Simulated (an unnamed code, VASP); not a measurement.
## GaN in two plane-wave programs

Aim: how closely do two programs agree when they are given the same cell, functional and k mesh? The cell is taken from a series of runs on this material, whose earlier steps may have relaxed, scaled, displaced or heated it; both programs get it as it stands.

Method: plane waves, with VASP 6.6.1 beside it; r2SCAN, spin-orbit coupling, in the unnamed code.

**1. Starting point**

It takes space group F-43m (No. 216, cubic). The conventional cell has a = 4.498 Å, b = 4.498 Å, c = 4.498 Å, α = 90.00°, β = 90.00°, γ = 90.00°. Ga has 4 N at 1.95 Å nearest. Nearest to N lie 4 Ga at 1.95 Å. Farther neighbours and most contacts between anions are not listed.

**2. The unnamed code: single point, r2SCAN, spin-orbit coupling, pair 1**

The unnamed code runs on its PAW fully relativistic soft_1 files.

A single point takes one fixed geometry, so differences don't come from the geometry; what else differs is listed under the comparison.

input.yaml reads:

```yaml
crystal:
  lattice:
    - [0.0, 2.2488781877, 2.2488781877]
    - [2.2488781877, 0.0, 2.2488781877]
    - [2.2488781877, 2.2488781877, 0.0]
  atoms:
    - { symbol: Ga, position: [0.0, 0.0, 0.0] }
    - { symbol: "N", position: [0.25, 0.25, 0.25] }
kpoints:
  mp_grid: { grid: [8, 8, 8] }
hamiltonian:
  xc: r2scan
  pseudopotentials: { kind: paw_fr, paw: { folder: soft_1 } }
scf:
  occupations: { method: gaussian, width: 0.02 }
output:
  forces: true
  stress: true
  eigenvalues: true
basis:
  ecutwfc: 600.0
magnetization:
  noncollinear: true
  spin_orbit: true
```

Started as:

```
$ dft run input.yaml --threads 4 --pin off --max-ram 9216MiB --backend cpu --events-out ev --progress --plain --runs-dir out
```

Numbers of over 12 decimals in the logs are rounded to 6 here.

Log:

```text
Engine: dft, x86_64-unknown-linux-gnu
Pseudopotentials: kind: paw_fr
Pseudopotential: Ga, paw, valence charge 13, recommended cutoff 500 eV (meta_gga), soft_1/Ga.paw
Pseudopotential: N, paw, valence charge 5, recommended cutoff 500 eV (meta_gga), soft_1/N.paw
Functional definition: r2SCAN
  parameter k0 = 0.174
  parameter k1 = 0.065
  parameter a1 = 4.9479
  exchange = r2scan_x(k0 = k0, k1 = k1, a1 = a1)
  correlation = r2scan_c
non-collinear run that drives no moment, with spin-orbit: no starting moment large enough to seed its density (crystal.atoms[].spin), no starting occupations that ask for one, no magnetisation constraint and no magnetic field, so the semilocal B_xc is pinned to zero
Crystal: 2 atoms, lattice volume = 22.747 Å³
Basis set: ecut = 600 eV, 749 PW (Γ), exchange–correlation on 108×108×108 points (64 copies of the dense FFT grid, shifted against one another)
Bands: 26, of which v1, the nominal top of the filled ones, is band 18 counted from 1 (17 counted from 0)
Symmetry: 24 space group operations + 24 with time reversal
Magnetic group: BNS 216.75 (UNI 1577), of the structure as read, at distance tolerance 2.8e-5 Å
k-points: 29 of 512 (time reversal used)
Projection manifold: j_resolved (fully-relativistic pseudo-atomic orbitals)
Non-local potential: Ga, projectors of the file, resolved by j, l = 0: 2, l = 1: 4, l = 2: 6, l = 3: 2
Non-local potential: N, projectors of the file, resolved by j, l = 0: 2, l = 1: 4, l = 2: 2
PAW form: soft (Blöchl's): semilocal exchange-correlation on the pseudo side does not see the compensation charge
PAW frozen core: Ga, regenerated for the run's functional (the file was generated under x = pbe(κ = 0.804, μ = 0.219515), c = pbe(β = 0.066725))
PAW frozen core: N, regenerated for the run's functional (the file was generated under x = pbe(κ = 0.804, μ = 0.219515), c = pbe(β = 0.066725))
PAW one-centre angular grid: Ga, 590 points (default); XC on 224 Gauss nodes
PAW one-centre angular grid: N, 302 points (default); XC on 160 Gauss nodes
Initial density: superposition of atomic densities (chi_scale 0.1, normalization cell, long waves kept (reshape's long-wave potential 0.00 eV rms))
Initial wavefunctions: pseudopotential atomic-orbital guess
Functional: x = r2scan, c = r2scan; τ floored in thin density (d = 2e-4 eV/Å³)
SCF iter   1: F=—  HF=-4174.360177 eV  |F-HF|=—  |Δ(HF+E_count)|=         —  Δρ=1.16e-1  dr2=2.45e0  dr2_τ=7.07e-2  dr2_m=0.00e0 (ungated)  ethr=3.10e-3  |M|=0.00e0 ∫|m|=0.00e0 μB  |m|>n=0.0e0 m-floor=0.0e0 τ_xc=0.0e0  β_m=0.30  ⟨swp⟩=6.3  Hψ=3973  notcnv=0
preconditioner: auto → none  [insulator: Δε(μ)=2.744 eV  Ē_g=20.249 eV  σ=0.020 eV  W_gap=1.00  n_scr=8 (ndim 8)  ℏωp=33.0 eV  f_vac=0.000  D(μ)=0.00/eV (n_scr^D=0)  ε∞_Penn≈3.7]
SCF iter   2: F=—  HF=-4173.859380 eV  |F-HF|=—  |Δ(HF+E_count)|=   5.01e-1  Δρ=6.08e-2  dr2=4.05e-1  dr2_τ=7.78e-3  dr2_m=0.00e0 (ungated)  ethr=3.10e-3  |M|=0.00e0 ∫|m|=0.00e0 μB  |m|>n=0.0e0 m-floor=0.0e0 τ_xc=0.0e0  β_m=0.39  ⟨swp⟩=2.1  Hψ=1625  notcnv=0  defer=112
SCF iter   3: F=—  HF=-4173.883333 eV  |F-HF|=—  |Δ(HF+E_count)|=   2.40e-2  Δρ=2.55e-2  dr2=6.20e-2  dr2_τ=1.24e-3  dr2_m=0.00e0 (ungated)  ethr=2.25e-3  |M|=0.00e0 ∫|m|=0.00e0 μB  |m|>n=0.0e0 m-floor=0.0e0 τ_xc=0.0e0  β_m=0.53  ⟨swp⟩=3.0  Hψ=1268  notcnv=0  defer=112
SCF iter   4: F=—  HF=-4173.885410 eV  |F-HF|=—  |Δ(HF+E_count)|=   2.08e-3  Δρ=4.94e-3  dr2=3.48e-3  dr2_τ=7.04e-5  dr2_m=0.00e0 (ungated)  ethr=3.44e-4  |M|=0.00e0 ∫|m|=0.00e0 μB  |m|>n=0.0e0 m-floor=0.0e0 τ_xc=0.0e0  β_m=0.48  ⟨swp⟩=2.8  Hψ=1224  notcnv=0  defer=112
SCF iter   5: F=—  HF=-4173.884192 eV  |F-HF|=—  |Δ(HF+E_count)|=   1.22e-3  Δρ=1.02e-3  dr2=1.52e-4  dr2_τ=3.93e-6  dr2_m=0.00e0 (ungated)  ethr=1.93e-5  |M|=0.00e0 ∫|m|=0.00e0 μB  |m|>n=0.0e0 m-floor=0.0e0 τ_xc=0.0e0  β_m=0.73  ⟨swp⟩=2.0  Hψ=1228  notcnv=0  defer=112
SCF iter   6: F=—  HF=-4173.884188 eV  |F-HF|=—  |Δ(HF+E_count)|=   3.32e-6  Δρ=2.16e-4  dr2=8.68e-6  dr2_τ=1.33e-7  dr2_m=0.00e0 (ungated)  ethr=8.42e-7  |M|=0.00e0 ∫|m|=0.00e0 μB  |m|>n=0.0e0 m-floor=0.0e0 τ_xc=0.0e0  β_m=0.83  ⟨swp⟩=2.0  Hψ=909  notcnv=0  defer=112
SCF iter   7: F=—  HF=-4173.884189 eV  |F-HF|=—  |Δ(HF+E_count)|=   6.80e-7  Δρ=2.78e-5  dr2=9.59e-8  dr2_τ=7.49e-10  dr2_m=0.00e0 (ungated)  ethr=5.56e-10  |M|=0.00e0 ∫|m|=0.00e0 μB  |m|>n=0.0e0 m-floor=0.0e0 τ_xc=0.0e0  β_m=0.90  ⟨swp⟩=7.7  Hψ=4022  notcnv=0
SCF iter   8: F=-4173.884189 eV  HF=-4173.884189 eV  |F-HF|=5.21e-10  |Δ(HF+E_count)|=   2.12e-8  Δρ=2.51e-6  dr2=1.18e-9  dr2_τ=7.71e-12  dr2_m=0.00e0 (ungated)  ethr=5.33e-10  |M|=0.00e0 ∫|m|=0.00e0 μB  |m|>n=0.0e0 m-floor=0.0e0 τ_xc=0.0e0  ⟨swp⟩=2.1  Hψ=2582  notcnv=0
SCF 1 converged in 8 iterations: F = -4173.884189 eV  dr2 = 1.18e-9
  greatest PAW one-centre occupation: 0.994 electrons in one spin orbital (limit 2), on the Ga atom at site 0 (counted from 0), in its partial waves of l = 2
SCF converged after 8 iterations
Magnetization: |M| = 0.0000 μB,  M = (+0.0000, +0.0000, +0.0000) μB
Absolute magnetization: 0.0000 μB (∫|m|)
  site 0: m = (+0.0000, +0.0000, +0.0000) μB, |m| = 0.0000 μB  (R = 0.80 Å)
  site 1: m = (+0.0000, +0.0000, +0.0000) μB, |m| = 0.0000 μB  (R = 0.80 Å)
Free energy (F): -4173.884189 eV
Harris-Foulkes:  -4173.884189 eV  (|F-HF|=5.21e-10)
Internal energy: -4173.884189 eV  (E = F + TS)
E sigma→0 (E₀):  -4173.884189 eV
Fermi energy:    10.540396 eV
--- Per-component energies (eV) ---
  E_band       = -15.123706
  E_kinetic    = 240.437443
  E_local      = -1412.419629  (includes V_loc(G=0)·N_el)
  E_nonlocal   = -52.662006
  E_hartree    = 897.298313
  E_xc         = -115.851355
  E_vxc        = -140.025219  (∫ρ·V_xc dr)
  E_paw        = -2139.320813  (= ΣΔE_a)
  E_vpaw       = -452.689515  (= ΣTr[D̂ρ^β])
  E_aug_tail   = 0.000004  (compensation charges beyond the density's cutoff)
  E_vtau       = 7.639164  (kinetic-family band-sum trace: ∫τ·v_τ [+ j·A + Jᵃ·Aᵃ] dr)
  E_ewald      = -1590.697821
  E_core_change = -0.668324  (= ΣΔE_core)
  E_smearing   = -0.000000  (= −TS)
  E_closure    = -0.000000  (closes the sum)
  Σ components = -4173.884189   (vs F -4173.884189, Δ=0.00e0)
--- Forces (eV/Å), atoms counted from 1 ---
  atom   1  Ga    -0.00000000     0.00000000    -0.00000000
  atom   2  N     -0.00000000    -0.00000000     0.00000000
  max |Σ_I F_I| component: 2.96e-16 eV/Å
--- Stress (GPa, compression-positive) ---
        0.004585      -0.000000      -0.000000
       -0.000000       0.004585       0.000000
       -0.000000       0.000000       0.004585
  P = ⅓ Tr σ = 0.0046 GPa (0.046 kbar)
--- Band table (eV; the first three rows and the last of 29) ---
  k-point 0: bands = [... 14 lower, 9.4566, 9.4566, 9.4566, 9.4566, 11.6240, 11.6240, 20.3060, 20.3060, ... 4 higher]
  k-point 1: bands = [... 14 lower, 9.2807, 9.2807, 9.2866, 9.2949, 12.7779, 12.7779, 19.7904, 19.7904, ... 4 higher]
  k-point 2: bands = [... 14 lower, 8.9056, 8.9056, 8.9166, 8.9280, 14.0474, 14.0474, 18.9799, 18.9799, ... 4 higher]
  k-point 28: bands = [... 14 lower, 5.6235, 5.6260, 5.7125, 5.7596, 16.1927, 16.2003, 18.6598, 18.6698, ... 4 higher]
```

Elapsed: 9.3 s, on 4 threads of Intel Xeon at 2.50GHz (Skylake/Cascade Lake), shared host; peak memory 0.56 GiB.

In the SCF lines HF is the Harris–Foulkes energy and dr2 the Hartree energy of the density residual, in eV; the loop may stop once dr2 is under the threshold and the program's other checks hold. Hψ counts applications of the Hamiltonian.

The run ends at a pressure of 0.00 GPa.

**3. VASP: single point, r2SCAN, spin-orbit coupling, pair 1**

The same cell, functional, mesh and smearing now go to VASP, with its own data sets.

Lines of VASP's logs that name or quote its potential files are left out.

INCAR reads:

```
SYSTEM = GaN
PREC = Accurate
ENCUT = 660
EDIFF = 1E-06
NELM = 200
ISMEAR = 0
SIGMA = 0.02
LREAL = .FALSE.
ALGO = Normal
METAGGA = R2SCAN
LASPH = .TRUE.
LNONCOLLINEAR = .TRUE.
MAGMOM = 0 0 0 0 0 0
NBANDS = 30
GGA_COMPAT = .FALSE.
LSORBIT = .TRUE.
LORBIT = 11
LWAVE = .FALSE.
LCHARG = .FALSE.
ISIF = 2
EFERMI = MIDGAP
LMIXTAU = .TRUE.
KPAR = 2
```

POSCAR reads:

```
GaN
1.0
    0.0000000000      2.2488781877      2.2488781877
    2.2488781877      0.0000000000      2.2488781877
    2.2488781877      2.2488781877      0.0000000000
Ga N
1 1
Direct
    0.0000000000      0.0000000000      0.0000000000
    0.2500000000      0.2500000000      0.2500000000
```

KPOINTS reads:

```
Automatic mesh
0
Gamma
8 8 8
0 0 0
```

The projector-augmented-wave data sets are Ga_d and N (PBE family, release 64).

Started as:

```
$ mpirun -np 2 vasp_ncl
```

Log:

```text
[banner, memory and clock lines left out]
running    2 mpi-ranks, on    1 nodes
 distrk:  each k-point on    1 cores,    2 groups
 distr:  one band on    1 cores,    1 groups

 POSCAR found type information on POSCAR GaN
 POSCAR found :  2 types and       2 ions
|                                                                             |
|               ----> ADVICE to this user running VASP <----                  |
|                                                                             |
|     You enforced a specific xc type in the INCAR file but a different       |
|     [... a line on the potential file left out ...]
|     I HOPE YOU KNOW WHAT YOU ARE DOING!                                     |
|                                                                             |

 LDA part: xc-table for (None), standard interpolation
 POSCAR, INCAR and KPOINTS ok, starting setup
 FFT: planning ... GRIDC
 FFT: planning ... GRID_SOFT
 FFT: planning ... GRID
 WAVECAR not read
 entering main loop
       N       E                     dE             d eps       ncg     rms          rms(c)
DAV:   1     0.146589491989E+03    0.14659E+03   -0.10095E+04  3164   0.258E+03
DAV:   2    -0.454103743001E+01   -0.15113E+03   -0.13934E+03  2648   0.550E+02
DAV:   3    -0.260314287131E+02   -0.21490E+02   -0.21086E+02  2974   0.151E+02
[... 5 lines left out ...]
DAV:   9    -0.217914179282E+02    0.13726E-01   -0.14668E-01  2630   0.523E+00    0.771E-01
DAV:  10    -0.219032300517E+02   -0.11181E+00   -0.60206E-02  2926   0.374E+00    0.278E-01
DAV:  11    -0.219076578777E+02   -0.44278E-02   -0.34039E-03  3086   0.640E-01    0.264E-01
DAV:  12    -0.219064744668E+02    0.11834E-02   -0.19903E-04  2752   0.209E-01    0.200E-01
DAV:  13    -0.219023005422E+02    0.41739E-02   -0.16766E-03  2986   0.491E-01    0.219E-01
DAV:  14    -0.219023110435E+02   -0.10501E-04   -0.17488E-04  2942   0.152E-01    0.168E-01
DAV:  15    -0.219023104894E+02    0.55407E-06   -0.57493E-06  3298   0.273E-02
   1 F= -.21902310E+02 E0= -.21902310E+02  d E =0.000000E+00  mag=     0.0000    -0.0000    -0.0000
```

Hardware: 2 MPI ranks of Intel Xeon Platinum 8488C (Sapphire Rapids), shared host.

OUTCAR, selected parts (step 3):

```text
ion  position               nearest neighbor table
   1  0.000  0.000  0.000-   2 1.95   2 1.95   2 1.95   2 1.95
   2  0.250  0.250  0.250-   1 1.95   1 1.95   1 1.95   1 1.95

  LATTYP: Found a face centered cubic cell.
 ALAT       =     4.4977563754

 Subroutine GETGRP returns: Found 24 space group operations
 (whereof 24 operations were pure point group operations)

The static configuration has the point symmetry T_d .

 Found     43 irreducible k-points:

   k-points           NKPTS =     43   k-points in BZ     NKDIM =     43   number of bands    NBANDS=     30

   dimension x,y,z NGX =    28 NGY =   28 NGZ =   28
   dimension x,y,z NGXF=    56 NGYF=   56 NGZF=   56

   ENCUT  =  660.0 eV  48.51 Ry    6.96 a.u.   6.66  6.66  6.66*2*pi/ulx,y,z

   NELECT =      18.0000    total number of electrons

 k-points in reciprocal lattice and weights: Automatic mesh
   0.00000000  0.00000000  0.00000000       0.002
   0.12500000  0.00000000  0.00000000       0.008
  -0.12500000  0.00000000  0.00000000       0.008
   0.25000000  0.00000000  0.00000000       0.008
  -0.25000000  0.00000000  0.00000000       0.008
   0.37500000  0.00000000  0.00000000       0.008
  -0.37500000  0.00000000  0.00000000       0.008
   0.50000000  0.00000000  0.00000000       0.008
   0.12500000  0.12500000  0.00000000       0.012
[...]
-0.37500000  0.50000000  0.12500000       0.023
  -0.25000000  0.50000000  0.25000000       0.012

 average (electrostatic) potential at core
       1 -68.2390       2 -64.8992

 E-fermi :   6.1716

 k-point     1 :       0.0000    0.0000    0.0000
  band No.  band energies     occupation
    ...
     14       5.0853      1.00000
     15       5.0947      1.00000
     16       5.0947      1.00000
     17       5.0947      1.00000
     18       5.0947      1.00000
     19       7.2484      0.00000
     20       7.2484      0.00000
     21      15.9036      0.00000
     22      15.9036      0.00000
     23      16.2363      0.00000
    ...

 k-point     2 :       0.1250    0.0000    0.0000
  band No.  band energies     occupation
    ...
     14       3.5579      1.00000
     15       4.9192      1.00000
     16       4.9192      1.00000
     17       4.9243      1.00000
     18       4.9329      1.00000
     19       8.4023      0.00000
     20       8.4023      0.00000
     21      15.3969      0.00000
     22      15.3969      0.00000
     23      16.2840      0.00000
    ...

 k-point     3 :      -0.1250    0.0000    0.0000
  band No.  band energies     occupation
    ...
     14       3.5579      1.00000
     15       4.9192      1.00000
     16       4.9192      1.00000
     17       4.9243      1.00000
     18       4.9329      1.00000
     19       8.4023      0.00000
     20       8.4023      0.00000
     21      15.3969      0.00000
     22      15.3969      0.00000
     23      16.2840      0.00000
    ...

  Total       -0.0006764     -0.0006764     -0.0006764     -0.0000000      0.0000000     -0.0000000
  in kB       -0.0476427     -0.0476427     -0.0476427     -0.0000000      0.0000000     -0.0000000
  external PRESSURE =      -0.0476427 kB  Pullay stress =       0.0000000 kB

  energy-cutoff  :      660.00
  volume of cell :       22.75
      direct lattice vectors                 reciprocal lattice vectors
     0.000000000  2.248878188  2.248878188    -0.222333074  0.222333074  0.222333074
     2.248878188  0.000000000  2.248878188     0.222333074 -0.222333074  0.222333074
     2.248878188  2.248878188  0.000000000     0.222333074  0.222333074 -0.222333074

 POSITION                                       TOTAL-FORCE (eV/Angst)
 -----------------------------------------------------------------------------------
      0.00000      0.00000      0.00000        -0.000000     -0.000000     -0.000000
      1.12444      1.12444      1.12444         0.000000      0.000000      0.000000
 -----------------------------------------------------------------------------------
    total drift:                               -0.000002     -0.000002     -0.000002

  FREE ENERGIE OF THE ION-ELECTRON SYSTEM (eV)
  ---------------------------------------------------
  free  energy   TOTEN  =       -21.9023104894 eV

  energy  without entropy=      -21.9023104894  energy(sigma->0) =      -21.90231049

 Spin-Orbit-Coupling matrix elements
 Ion:    1  E_soc:     -0.0102745
 Ion:    2  E_soc:     -0.0000918

 total charge
# of ion       s       p       d       tot
------------------------------------------
    1        0.758   0.887  10.193  11.838
    2        1.229   2.539   0.000   3.768
--------------------------------------------------
tot          1.987   3.426  10.193  15.606

 magnetization (x)
# of ion       s       p       d       tot
------------------------------------------
    1       -0.000   0.000   0.000  -0.000
    2        0.000  -0.000   0.000  -0.000
--------------------------------------------------
tot          0.000  -0.000   0.000  -0.000

 magnetization (y)
# of ion       s       p       d       tot
------------------------------------------
    1        0.000  -0.000  -0.000  -0.000
    2        0.000   0.000   0.000   0.000
--------------------------------------------------
tot          0.000  -0.000  -0.000  -0.000

 magnetization (z)
# of ion       s       p       d       tot
------------------------------------------
    1       -0.000  -0.000  -0.000  -0.000
    2        0.000   0.000   0.000   0.000
--------------------------------------------------
tot         -0.000  -0.000  -0.000  -0.000

[... 3 further parts left out ...]
```

The run ends at a pressure of 0.00 GPa.

**4. Side by side**

Known differences besides the potentials themselves: spin-orbit coupling enters by fully relativistic files in the unnamed code and inside the spheres in VASP; VASP keeps PBE cores, the unnamed code makes them for the functional; the cutoff is 600 eV in the unnamed code and 660 eV in VASP. Total energies have different zeros and are not compared.

Compared:

```csv
quantity,unnamed code,VASP,difference
pressure (GPa),0.00,0.00,+0.01
gap on the k mesh (eV),2.167,2.154,+0.014
```

A gap on the mesh is an upper bound, since the band edges may lie between its points. VASP's last cycles still show a density residual of 2e-02, so its state may not be settled.

**5. The unnamed code: single point, r2SCAN, spin-orbit coupling, pair 2**

A single point takes one fixed geometry, so differences don't come from the geometry; what else differs is listed under the comparison. The cell compared in this pair holds 22.30 Å³, against 22.75 Å³ for the pair before.

The cell is taken from a series of runs on this material, whose earlier steps may have relaxed, scaled, displaced or heated it; both programs get it as it stands.

input.yaml, as its differences from that of step 2:

```diff
@@ -2,5 +2,5 @@
   lattice:
-    - [0.0, 2.2488781877, 2.2488781877]
-    - [2.2488781877, 0.0, 2.2488781877]
-    - [2.2488781877, 2.2488781877, 0.0]
+    - [0.0, 2.2039006239, 2.2958388975]
+    - [2.2039006239, 0.0, 2.2958388975]
+    - [2.2039006239, 2.2039006239, 0.0]
   atoms:
```

Started as:

```
$ dft run input.yaml --threads 4 --pin off --max-ram 9216MiB --backend cpu --events-out ev --progress --plain --runs-dir out
```

Log:

```text
[...]
Crystal: 2 atoms, lattice volume = 22.303 Å³
Basis set: ecut = 600 eV, 741 PW (Γ), exchange–correlation on 108×108×100 points (64 copies of the dense FFT grid, shifted against one another)
Bands: 26, of which v1, the nominal top of the filled ones, is band 18 counted from 1 (17 counted from 0)
Symmetry: 8 space group operations + 8 with time reversal
[...]
k-point 1: bands = [... 14 lower, 9.5015, 9.5068, 9.6688, 9.6732, 13.2002, 13.2008, 20.1541, 20.2174, ... 4 higher]
  k-point 2: bands = [... 14 lower, 9.0827, 9.0886, 9.3223, 9.3285, 14.4731, 14.4746, 19.3210, 19.3571, ... 4 higher]
  k-point 58: bands = [... 14 lower, 7.0838, 7.0838, 7.1251, 7.1251, 13.7418, 13.7418, 17.6464, 17.6464, ... 4 higher]
[key lines of the parts left out:]
SCF converged after 8 iterations
Magnetization: |M| = 0.0000 μB,  M = (+0.0000, +0.0000, +0.0000) μB
Free energy (F): -4173.867897 eV
Fermi energy:    10.942734 eV
P = ⅓ Tr σ = 3.9153 GPa (39.153 kbar)
```

Elapsed: 14 s, on 4 threads of Intel Xeon at 2.50GHz (Skylake/Cascade Lake), shared host; peak memory 0.6 GiB.

The run ends at a pressure of 3.92 GPa.

**A fault in the set-up: the electronic cycle stopped too early**

The electronic cycle of VASP's single point in step 3 ended like this:

```text
DAV:  13    -0.219023005422E+02    0.41739E-02   -0.16766E-03  2986   0.491E-01    0.219E-01
DAV:  14    -0.219023110435E+02   -0.10501E-04   -0.17488E-04  2942   0.152E-01    0.168E-01
DAV:  15    -0.219023104894E+02    0.55407E-06   -0.57493E-06  3298   0.273E-02
```

It met EDIFF = 1e-06 eV while the density's residual, rms(c) in the last column, was still 0.017. EDIFF only tests the change in energy from one step to the next, and that can pause while the density is still moving.

The rerun has a tighter EDIFF. Changes to INCAR:

```diff
-EDIFF = 1E-06
+EDIFF = 1E-09
-NELM = 200
+NELM = 300
```

Started by `mpirun -np 2 vasp_ncl`, it ends with:

```text
DAV:  26    -0.219022897012E+02   -0.40236E-08   -0.28612E-11  1614   0.673E-05    0.662E-06
DAV:  27    -0.219022896988E+02    0.24206E-08   -0.96551E-12  1596   0.464E-05    0.594E-06
DAV:  28    -0.219022896986E+02    0.19963E-09   -0.28790E-12  1548   0.245E-05
   1 F= -.21902290E+02 E0= -.21902290E+02  d E =0.000000E+00  mag=     0.0000    -0.0000    -0.0000
```

The runs of the test:

| run | EDIFF (eV) | last rms(c) | energy (eV) | gap (eV) | pressure (GPa) |
| --- | --- | --- | --- | --- | --- |
| first run | 1e-06 | 1.7e-02 | -21.9023 | 2.154 | 0.00 |
| the same again | 1e-06 | 1.7e-02 | -21.9023 | 2.154 | 0.00 |
| test | 1e-08 | 1.0e-05 | -21.9023 | 2.157 | 1.14 |
| rerun | 1e-09 | 5.9e-07 | -21.9023 | 2.157 | 1.14 |

The last step of the series changes these results by at most 0.0001 eV and 0.01 GPa, which is about how well the rerun is converged in this setting. The first run was on 2 MPI ranks of Intel Xeon Platinum 8488C (Sapphire Rapids), shared host. The new runs used another build of VASP 6.6.1, on 2 MPI ranks of AMD EPYC (Zen 3) in a virtual machine, shared host.

The pressure goes from 0.00 to 1.14 GPa. These values supersede the first ones. Other numbers and conclusions above still rest on the first settings, and may be off too.

Beside the unnamed code, whose run is unchanged (differences are the unnamed code less VASP):

| quantity | unnamed code | VASP, first | VASP, rerun | difference, first | difference, rerun |
| --- | --- | --- | --- | --- | --- |
| gap (eV) | 2.167 | 2.154 | 2.157 | +0.014 | +0.010 |

[end of part 1 of 2]

[Lines on the potential files, build, host, timing and source positions are cut from VASP's logs without a mark.]

[Logs are printed without paths, hosts, clocks, repeated set-up lines and the standing remarks that a program may print on its own settings, such as how far it seeks lower states.]

[Hosts, paths, dates, database ids (printed as entryN), source tags and the programs' standing remarks are cut or masked in the printed files.]
